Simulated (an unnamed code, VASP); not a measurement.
# Cross-check of Te2Mo between VASP and the unnamed code

One calculation is typed for both programs; each brings its own data sets. How far apart do they land? The cell is taken from a series of runs on this material, whose earlier steps may have relaxed, scaled, displaced or heated it; both programs get it as it stands.

Calculated with the unnamed code; plane waves, with VASP 6.6.1 beside it; G0W0 gap at PBE.

## 1. The starting structure

The structure is hexagonal, space group P6_3/mmc (No. 194). The conventional cell has a = 3.518 Å, b = 3.518 Å, c = 13.974 Å, α = 90.00°, β = 90.00°, γ = 120.00°. Nearest to Te lie 3 Mo at 2.72 Å. Nearest to Mo lie 6 Te at 2.72 Å. Farther neighbours and most contacts between anions are not listed.

## 2. VASP: G0W0 gap, PBE

Quasiparticle shifts depend on high empty states and on the cores, so they are the hardest test of two PAW sets.

Lines of VASP's logs that name or quote its potential files are left out.

The run reads the wave functions of an earlier VASP run, which isn't shown here.

Contents of INCAR:

```
SYSTEM = Te2Mo
PREC = Accurate
ENCUT = 370
ISMEAR = 0
SIGMA = 0.01
LREAL = .FALSE.
GGA = PE
NBANDS = 592
LASPH = .TRUE.
ALGO = EVGW0
NELMGW = 1
ENCUTGW = 140
NOMEGA = 64
PRECFOCK = Fast
NBANDSGW = 48
LWAVE = .FALSE.
LCHARG = .FALSE.
```

Contents of POSCAR:

```
Te2Mo
1.0
    3.5182000000      0.0000000000      0.0000000000
   -1.7591000000      3.0468505756      0.0000000000
    0.0000000000      0.0000000000     13.9736000000
Te Mo
4 2
Direct
    0.3333333333      0.6666666667      0.6200748717
    0.6666666667      0.3333333333      0.1200748717
    0.3333333333      0.6666666667      0.8799251283
    0.6666666667      0.3333333333      0.3799251283
    0.3333333333      0.6666666667      0.2500000000
    0.6666666667      0.3333333333      0.7500000000
```

Contents of KPOINTS:

```
Automatic mesh
0
Gamma
6 6 2
0 0 0
```

Potentials, in the order of the species: Te_GW and Mo_sv_GW (PBE family, release 64).

On the command line:

```
> mpirun -np 16 vasp_std
```

Numbers of over 12 decimals in the logs are rounded to 6 here.

The program printed:

```text
[banner, memory and clock lines left out]
running   16 mpi-ranks, on    1 nodes
 distrk:  each k-point on   16 cores,    1 groups
 distr:  one band on    1 cores,   16 groups

 POSCAR found type information on POSCAR TeMo
 POSCAR found :  2 types and       6 ions
|                                                                             |
|           W    W    AA    RRRRR   N    N  II  N    N   GGGG   !!!           |
|           W    W   A  A   R    R  NN   N  II  NN   N  G    G  !!!           |
|           W    W  A    A  R    R  N N  N  II  N N  N  G       !!!           |
|           W WW W  AAAAAA  RRRRR   N  N N  II  N  N N  G  GGG   !            |
|           WW  WW  A    A  R   R   N   NN  II  N   NN  G    G                |
|           W    W  A    A  R    R  N    N  II  N    N   GGGG   !!!           |
|                                                                             |
|     For optimal performance we recommend to set                             |
|       NCORE = 2 up to number-of-cores-per-socket                            |
|     NCORE specifies how many cores store one orbital (NPAR=cpu/NCORE).      |
|     This setting can greatly improve the performance of VASP for DFT.       |
|     The default, NCORE=1 might be grossly inefficient on modern             |
|     multi-core architectures or massively parallel machines. Do your [...]  |
|     Unfortunately you need to use the default for GW and RPA                |
|     calculations (for HF NCORE is supported but not extensively tested      |
|     yet).                                                                   |
|                                                                             |

|                                                                             |
|           W    W    AA    RRRRR   N    N  II  N    N   GGGG   !!!           |
|           W    W   A  A   R    R  NN   N  II  NN   N  G    G  !!!           |
|           W    W  A    A  R    R  N N  N  II  N N  N  G       !!!           |
|           W WW W  AAAAAA  RRRRR   N  N N  II  N  N N  G  GGG   !            |
|           WW  WW  A    A  R   R   N   NN  II  N   NN  G    G                |
|           W    W  A    A  R    R  N    N  II  N    N   GGGG   !!!           |
|                                                                             |
|     The default for ENCUTGWSOFT is different in this version of VASP.       |
|     please manually set ENCUTGWSOFT =140 in the INCAR file.                 |
|                                                                             |

 LDA part: xc-table for (Slater+PW92), standard interpolation
 found WAVECAR, reading the header
 POSCAR, INCAR and KPOINTS ok, starting setup
 FFT: planning ... GRIDC
 FFT: planning ... GRID_SOFT
 FFT: planning ... GRID
 reading WAVECAR
 the WAVECAR file was read successfully
 initial charge from wavefunction

 The Fermi energy was updated, please check that it is located mid-gap
 values below the HOMO (VB) or above the LUMO (CB) will cause erroneous energies
 E-fermi :   8.5151

 calculate exact exchange contribution
 the WAVEDER file was read successfully
|                                                                             |
|           W    W    AA    RRRRR   N    N  II  N    N   GGGG   !!!           |
|           W    W   A  A   R    R  NN   N  II  NN   N  G    G  !!!           |
|           W    W  A    A  R    R  N N  N  II  N N  N  G       !!!           |
|           W WW W  AAAAAA  RRRRR   N  N N  II  N  N N  G  GGG   !            |
|           WW  WW  A    A  R   R   N   NN  II  N   NN  G    G                |
|           W    W  A    A  R    R  N    N  II  N    N   GGGG   !!!           |
|                                                                             |
|     Automatic setting of frequency mesh for GW failed. Frequency mesh       |
|     properly not suitable for determining QP energies. Consider             |
|     increasing number of kpoints.                                           |
|                                                                             |

energies w=
    0.000    0.000    0.669    0.000    1.337    0.000    2.002    0.000
    2.662    0.000    3.317    0.000    3.965    0.000    4.606    0.000
    5.239    0.000    5.864    0.000    6.480    0.000    7.087    0.000
    7.687    0.000    8.278    0.000    8.862    0.000    9.439    0.000
   10.010    0.000   10.575    0.000   11.137    0.000   11.695    0.000
   12.251    0.000   12.806    0.000   13.361    0.000   13.917    0.000
   14.476    0.000   15.039    0.000   15.607    0.000   16.183    0.000
   16.768    0.000   17.364    0.000   17.972    0.000   18.595    0.000
   19.236    0.000   19.896    0.000   20.579    0.000   21.289    0.000
   22.028    0.000   22.801    0.000   23.613    0.000   24.469    0.000
   25.375    0.000   26.339    0.000   27.369    0.000   28.474    0.000
   29.667    0.000   30.962    0.000   32.375    0.000   33.927    0.000
   35.643    0.000   37.554    0.000   39.701    0.000   42.131    0.000
   44.910    0.000   48.122    0.000   51.881    0.000   56.342    0.000
   61.723    0.000   68.341    0.000   76.675    0.000   87.487    0.000
  102.057    0.000  122.725    0.000  154.276    0.000  208.249    0.000
 responsefunction array rank=     592
 LDA part: xc-table for (Slater+PW92), standard interpolation

 allocating   4 responsefunctions rank=   592
 shmem allocating  64 responsefunctions rank=   592
 response function shared by NCSHMEM nodes    1
 Doing            4  frequencies on each core in blocks of           64
NQ=   1    0.0000    0.0000    0.0000,
|.........|.........|.........|.........|.........|.........|.........|.........
 performed       2914000 updates of chi_q(r,r)
 total number of BLAS operations       7028.07 Gflops
NQ=   2    0.1667    0.0000    0.0000,
|.........|.........|.........|.........|.........|.........|.........|.........
 performed       8443000 updates of chi_q(r,r)
 total number of BLAS operations      21907.78 Gflops
NQ=   3    0.3333    0.0000    0.0000,
|.........|.........|.........|.........|.........|.........|.........|.........
 performed      13972000 updates of chi_q(r,r)
 total number of BLAS operations      36379.85 Gflops
NQ=   4    0.5000    0.0000    0.0000,
|.........|.........|.........|.........|.........|.........|.........|.........
 performed      18023000 updates of chi_q(r,r)
 total number of BLAS operations      46910.23 Gflops
NQ=   5    0.1667    0.1667    0.0000,
|.........|.........|.........|.........|.........|.........|.........|.........
 performed      23552000 updates of chi_q(r,r)
 total number of BLAS operations      61331.73 Gflops
NQ=   6    0.3333    0.1667    0.0000,
|.........|.........|.........|.........|.........|.........|.........|.........
 performed      29763000 updates of chi_q(r,r)
 total number of BLAS operations      77025.41 Gflops
NQ=   7    0.3333    0.3333    0.0000,
|.........|.........|.........|.........|.........|.........|.........|.........
 performed      33246000 updates of chi_q(r,r)
 total number of BLAS operations      85515.86 Gflops
NQ=   8    0.0000    0.0000    0.5000,
|.........|.........|.........|.........|.........|.........|.........|.........
 performed      36160000 updates of chi_q(r,r)
 total number of BLAS operations      93306.04 Gflops
NQ=   9    0.1667    0.0000    0.5000,
|.........|.........|.........|.........|.........|.........|.........|.........
 performed      41689000 updates of chi_q(r,r)
 total number of BLAS operations     107981.21 Gflops
NQ=  10    0.3333    0.0000    0.5000,
|.........|.........|.........|.........|.........|.........|.........|.........
 performed      47218000 updates of chi_q(r,r)
 total number of BLAS operations     121951.69 Gflops
NQ=  11    0.5000    0.0000    0.5000,
|.........|.........|.........|.........|.........|.........|.........|.........
 performed      51269000 updates of chi_q(r,r)
 total number of BLAS operations     131971.14 Gflops
NQ=  12    0.1667    0.1667    0.5000,
|.........|.........|.........|.........|.........|.........|.........|.........
 performed      56798000 updates of chi_q(r,r)
 total number of BLAS operations     146342.18 Gflops
NQ=  13    0.3333    0.1667    0.5000,
|.........|.........|.........|.........|.........|.........|.........|.........
 performed      63009000 updates of chi_q(r,r)
 total number of BLAS operations     161482.33 Gflops
NQ=  14    0.3333    0.3333    0.5000,
|.........|.........|.........|.........|.........|.........|.........|.........
 performed      66492000 updates of chi_q(r,r)
 total number of BLAS operations     170345.94 Gflops
 resolving degeneracies of screened two electron integrals

 calculate QP shifts <psi_nk| G(iteration)W_0 |psi_nk>: iteration 1
 entering main loop
```

Parts of OUTCAR (step 2):

```text
ion  position               nearest neighbor table
   1  0.333  0.667  0.620-   6 2.72   6 2.72   6 2.72   3 3.63
   2  0.667  0.333  0.120-   5 2.72   5 2.72   5 2.72   4 3.63
   3  0.333  0.667  0.880-   6 2.72   6 2.72   6 2.72   1 3.63
   4  0.667  0.333  0.380-   5 2.72   5 2.72   5 2.72   2 3.63
   5  0.333  0.667  0.250-   2 2.72   4 2.72   2 2.72   4 2.72   2 2.72   4 2.72
   6  0.667  0.333  0.750-   1 2.72   3 2.72   1 2.72   3 2.72   1 2.72   3 2.72

  LATTYP: Found a hexagonal cell.
 ALAT       =     3.5182000000
 C/A-ratio  =     3.9718037633

 Subroutine GETGRP returns: Found 24 space group operations
 (whereof 12 operations were pure point group operations)

The static configuration has the point symmetry D_3d.
 The point group associated with its full space group is D_6h.

 Found     14 irreducible k-points:

   k-points           NKPTS =     14   k-points in BZ     NKDIM =     72   number of bands    NBANDS=    592

   dimension x,y,z NGX =    24 NGY =   24 NGZ =   90
   dimension x,y,z NGXF=    48 NGYF=   48 NGZF=  180

   ENCUT  =  370.0 eV  27.19 Ry    5.21 a.u.   5.52  5.52 21.92*2*pi/ulx,y,z

   NELECT =      52.0000    total number of electrons

  energy-cutoff  :      370.00
  volume of cell :      149.79
      direct lattice vectors                 reciprocal lattice vectors
     3.518200000  0.000000000  0.000000000     0.284236257  0.164103880  0.000000000
    -1.759100000  3.046850576  0.000000000     0.000000000  0.328207759  0.000000000
     0.000000000  0.000000000 13.973600000     0.000000000  0.000000000  0.071563520

 k-points in reciprocal lattice and weights: Automatic mesh
   0.00000000  0.00000000  0.00000000       0.014
   0.16666667  0.00000000  0.00000000       0.083
   0.33333333  0.00000000  0.00000000       0.083
   0.50000000  0.00000000  0.00000000       0.042
   0.16666667  0.16666667  0.00000000       0.083
   0.33333333  0.16666667  0.00000000       0.167
   0.33333333  0.33333333  0.00000000       0.028
   0.00000000  0.00000000  0.50000000       0.014
   0.16666667  0.00000000  0.50000000       0.083
[...]
0.33333333  0.16666667  0.50000000       0.167
   0.33333333  0.33333333  0.50000000       0.028

 E-fermi :   8.5151

 QP shifts <psi_nk| G(iteration)W_0 |psi_nk>: iteration 1
 for sc-GW calculations column KS-energies equals QP-energies in previous step
 and V_xc(KS)=  KS-energies - (<T + V_ion + V_H > + <T+V_H+V_ion>^1  + <V_x>^1)
 k-point   1 :       0.0000    0.0000    0.0000
  band No.  KS-energies  QP-energies   sigma(KS)   V_xc(KS)     V^pw_x(r,r')   Z            occupation Imag(sigma)
    ...
     23       7.1385       7.1130     -15.7827     -15.7479     -16.5923       0.7341       2.0000       0.1594
     24       7.1385       7.1130     -15.7827     -15.7479     -16.5923       0.7341       2.0000       0.1594
     25       7.8026       7.3143     -11.8734     -11.2404     -12.7509       0.7715       2.0000       0.1409
     26       8.1105       8.0918     -15.3556     -15.3299     -15.6168       0.7304       2.0000       0.1054
     27      11.0099      11.1684     -12.5388     -12.7482      -8.5951       0.7567       0.0000      -0.2577
     28      11.0099      11.1684     -12.5388     -12.7482      -8.5951       0.7567       0.0000      -0.2577
     29      11.1503      11.2972     -12.4383     -12.6321      -8.4242       0.7582       0.0000      -0.2684
     30      11.1503      11.2972     -12.4383     -12.6321      -8.4242       0.7582       0.0000      -0.2684
    ...

 k-point   2 :       0.1667    0.0000    0.0000
  band No.  KS-energies  QP-energies   sigma(KS)   V_xc(KS)     V^pw_x(r,r')   Z            occupation Imag(sigma)
    ...
     23       6.9034       6.5858     -13.1870     -12.7656     -14.2330       0.7537       2.0000       0.1720
     24       7.1195       7.0747     -14.9665     -14.9048     -15.8295       0.7271       2.0000       0.1816
     25       7.6705       7.6200     -15.0012     -14.9320     -15.5590       0.7310       2.0000       0.1367
     26       7.8331       7.3739     -11.8795     -11.2841     -12.7085       0.7713       2.0000       0.1349
     27       9.9039      10.1166     -13.2836     -13.5687      -9.4345       0.7460       0.0000      -0.2361
     28      10.1779      10.4820     -13.6692     -14.0745      -9.7748       0.7506       0.0000      -0.2246
     29      10.1918      10.4108     -13.6807     -13.9764      -9.6661       0.7410       0.0000      -0.2664
     30      10.4460      10.7267     -13.7738     -14.1482      -9.8200       0.7497       0.0000      -0.2364
    ...

 k-point   3 :       0.3333    0.0000    0.0000
  band No.  KS-energies  QP-energies   sigma(KS)   V_xc(KS)     V^pw_x(r,r')   Z            occupation Imag(sigma)
    ...
     23       6.8355       6.7337     -14.3153     -14.1764     -15.3147       0.7320       2.0000       0.2027
     24       7.0627       6.9673     -14.4942     -14.3638     -15.3960       0.7321       2.0000       0.1827
     25       7.2529       7.0094     -13.6686     -13.3416     -14.6593       0.7447       2.0000       0.1727
     26       7.4076       7.2145     -14.1304     -13.8705     -14.9910       0.7429       2.0000       0.1608
     27       9.2251       9.5492     -14.7930     -15.2386     -10.9619       0.7274       0.0000      -0.2152
     28       9.6099       9.8976     -14.7683     -15.1623     -11.0087       0.7303       0.0000      -0.2245
     29       9.8239      10.1406     -15.0054     -15.4405     -10.8710       0.7276       0.0000      -0.2641
     30       9.8521      10.1187     -14.6035     -14.9670     -10.7564       0.7332       0.0000      -0.2403
    ...

 k-point   4 :       0.5000    0.0000    0.0000
  band No.  KS-energies  QP-energies   sigma(KS)   V_xc(KS)     V^pw_x(r,r')   Z            occupation Imag(sigma)
    ...
     23       7.1141       6.8187     -12.8231     -12.4298     -13.6991       0.7510       2.0000       0.1644
     24       7.1682       7.0064     -13.9325     -13.7136     -14.7623       0.7393       2.0000       0.1676
     25       7.5347       7.1421     -12.2445     -11.7300     -13.1111       0.7629       2.0000       0.1478
     26       7.8403       7.4905     -12.7129     -12.2537     -13.4308       0.7616       2.0000       0.1324
     27       9.4020       9.8558     -16.7595     -17.3984     -12.8083       0.7101       0.0000      -0.2329
     28       9.4614       9.8971     -16.5119     -17.1234     -12.5156       0.7125       0.0000      -0.2385
     29       9.5711       9.9708     -15.8031     -16.3606     -11.5896       0.7170       0.0000      -0.2616
     30       9.9218      10.3357     -16.3661     -16.9461     -11.8701       0.7137       0.0000      -0.3041
    ...

[... 4 further parts left out ...]
```

This run has no spin polarisation, so a moment on Mo, if there is one, isn't seen.

## Rerun on a finer frequency grid

The log of VASP's run of step 2 holds a warning that should have been acted on:

```text
 -----------------------------------------------------------------------------
|                                                                             |
|           W    W    AA    RRRRR   N    N  II  N    N   GGGG   !!!           |
|           W    W   A  A   R    R  NN   N  II  NN   N  G    G  !!!           |
|           W    W  A    A  R    R  N N  N  II  N N  N  G       !!!           |
|           W WW W  AAAAAA  RRRRR   N  N N  II  N  N N  G  GGG   !            |
|           WW  WW  A    A  R   R   N   NN  II  N   NN  G    G                |
|           W    W  A    A  R    R  N    N  II  N    N   GGGG   !!!           |
|                                                                             |
|     Automatic setting of frequency mesh for GW failed. Frequency mesh       |
|     properly not suitable for determining QP energies. Consider             |
|     increasing number of kpoints.                                           |
|                                                                             |
 -----------------------------------------------------------------------------
```

The input set NOMEGA = 64 and nothing else about the grid, which reaches 208 eV with a spacing of 0.57 eV near 10 eV. Its first step, 0.67 eV, is too large beside a starting gap of 0.81 eV. The warning suggests more k points, but the grid itself can be refined on the same mesh. Unless CSHIFT is set, fewer frequencies also mean a wider broadening of the response, and a wide broadening shifts the quasiparticle levels.

The cure is more frequencies, with the end of the grid's dense part (OMEGAMAX) set by hand. CSHIFT is fixed as well, or the broadening would change with every grid. After a fresh ground state and empty bands, the GW step runs with these changes:

```diff
-NOMEGA = 64
+NOMEGA = 384
+MAXMEM = 1400
+OMEGAMAX = 30
+CSHIFT = 0.2
```

MAXMEM only caps each rank's memory. Started by `mpirun -np 16 vasp_std`, it gives these band edges in OUTCAR:

```text
 k-point   7 :       0.3333    0.3333    0.0000
  band No.  KS-energies  QP-energies   sigma(KS)   V_xc(KS)     V^pw_x(r,r')   Z            occupation Imag(sigma)
    ...
     26       8.0695       8.1096     -15.5244     -15.5809     -15.6762       0.7102       2.0000       0.0034
    ...
 k-point   5 :       0.1667    0.1667    0.0000
  band No.  KS-energies  QP-energies   sigma(KS)   V_xc(KS)     V^pw_x(r,r')   Z            occupation Imag(sigma)
    ...
     27       8.9196       9.0837     -13.6150     -13.8398     -10.1267       0.7298       0.0000      -0.0538
```

All runs of the test:

| run | NOMEGA | OMEGAMAX (eV) | CSHIFT (eV) | spacing near 10 eV (eV) | grid warning | gap (eV) |
| --- | --- | --- | --- | --- | --- | --- |
| first run | 64 | default | default | 0.57 | yes | 1.047 |
| the same again | 64 | default | default | 0.57 | yes | 1.047 |
| test | 192 | 30 | 0.4 | 0.30 | no | 0.988 |
| test | 192 | 30 | 0.2 | 0.30 | no | 0.976 |
| rerun | 384 | 30 | 0.2 | 0.15 | no | 0.974 |

Doubling the grid from 192 to 384 points moves the gap by 2 meV, and the warning is gone. Halving the broadening from 0.4 to 0.2 eV moves it by 12 meV. That leaves about 0.02 eV of doubt from the frequency integration. The first run was on 16 MPI ranks of Intel Xeon 6975P-C (Granite Rapids), shared host. The new runs used another build of VASP 6.6.1, on 16 MPI ranks of AMD EPYC (Zen 4) in a virtual machine, shared host.

The quasiparticle gap on this mesh is 0.97 eV, not 1.05 eV: the first grid put it 0.07 eV (8 %) too high. The smallest direct gap goes from 1.38 to 1.30 eV. Any other number that rests on VASP's first quasiparticle levels is still that of the coarse grid. Convergence in the bands, the response cutoff and the k mesh is a separate matter, which this test doesn't settle.

(Continued in part 2 of 2.)

[Lines on the potential files, build, host, timing and source positions are cut from VASP's logs without a mark.]

[Logs are printed without paths, hosts, clocks, repeated set-up lines and the standing remarks that a program may print on its own settings, such as how far it seeks lower states.]

[Hosts, paths, dates, database ids (printed as entryN), source tags and the programs' standing remarks are cut or masked in the printed files.]
